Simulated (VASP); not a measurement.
Runs of VASP 6.6.1 on Rh (an interface model). The cell holds a interface, 11 atoms: a = 2.708 Å, b = 2.708 Å, c = 24.330 Å, α = 90.00°, β = 90.00°, γ = 120.00°. The cell was built by a generator and needn't be a form met in nature.

```tsv
level	k mesh	smearing	mesh quality	gap on the mesh (eV)	pressure (GPa)	largest force (eV/Å)
PBE+D3(BJ)	20 × 20 × 4	methfessel-paxton 0.1 eV	not flagged	none	-7.4	0.01
PBE	6 × 6 × 1	methfessel-paxton 0.1 eV	coarse	none	0.7	(a)
PBE	20 × 20 × 4	methfessel-paxton 0.1 eV	not flagged	none	0.1	0.01
PBE	29 × 29 × 5	methfessel-paxton 0.1 eV	not flagged	none	0.1	0.01
PBE	20 × 20 × 4	gaussian 0.6 eV	not flagged	none	2.8	(b)
```

Alike in all rows: task single point; potentials or basis VASP PAW PBE potentials, release 64 (Rh_pv); no spin polarisation; cell as given; cutoff (eV) 520.

Question: Fill in the values left out.

Answer: (a) 0.09; (b) 0.11.

Caveats: some runs use coarse meshes.

A k mesh can miss the band edges, and the runs leave out spin-orbit coupling on Rh.

A gap of «none» marks a metal or a gap under the smearing width.

Not every run made on this cell is shown here.

Wall time of the runs with 11 atoms in the input: PBE+D3(BJ) single point, 14 min; PBE single point (4 runs), 73 s to 42 min each. They ran on 4 MPI ranks of Intel Xeon Platinum 8488C (Sapphire Rapids). Launch command: `mpirun -np 4 vasp_std > vasp.out`. Each time covers all that its run computed. The hosts were shared with other jobs, which can slow a run.

A closer look at the VASP input:

There is a warning in the output of one of the VASP runs behind these results (Rh, PBE, 20×20×4 mesh):

```
Your highest band is occupied at some k-points! Unless you are
performing a calculation for an insulator or semiconductor, without
unoccupied bands, you have included TOO FEW BANDS!! Please increase
the parameter NBANDS in file INCAR to ensure that the highest band
is unoccupied at all k-points. It is always recommended to include
a few unoccupied bands to accelerate the convergence of
molecular-dynamics runs (even for insulators or semiconductors),
since the presence of unoccupied bands improves wavefunction
prediction and helps to suppress 'band-crossings'.
```

With 99 bands the highest one wasn't always empty. A run without an empty band can't tell whether further states should be occupied, and if they should, its results are off.

So the calculation was run again with this line in the INCAR, and nothing else changed:

```
NBANDS = 139
```

The warning no longer appears.

|  | first run | second run |
| --- | --- | --- |
| pressure (GPa) | 2.81 | 2.81 |
| largest force on an atom (eV/Å) | 0.105 | 0.105 |

Here the values hardly move, which could only be known by checking.

Both runs used VASP 6.6.1, the later one in a build with local bug fixes. The second took 169 min on one core of an Intel Xeon Platinum 8375C, on a shared host.
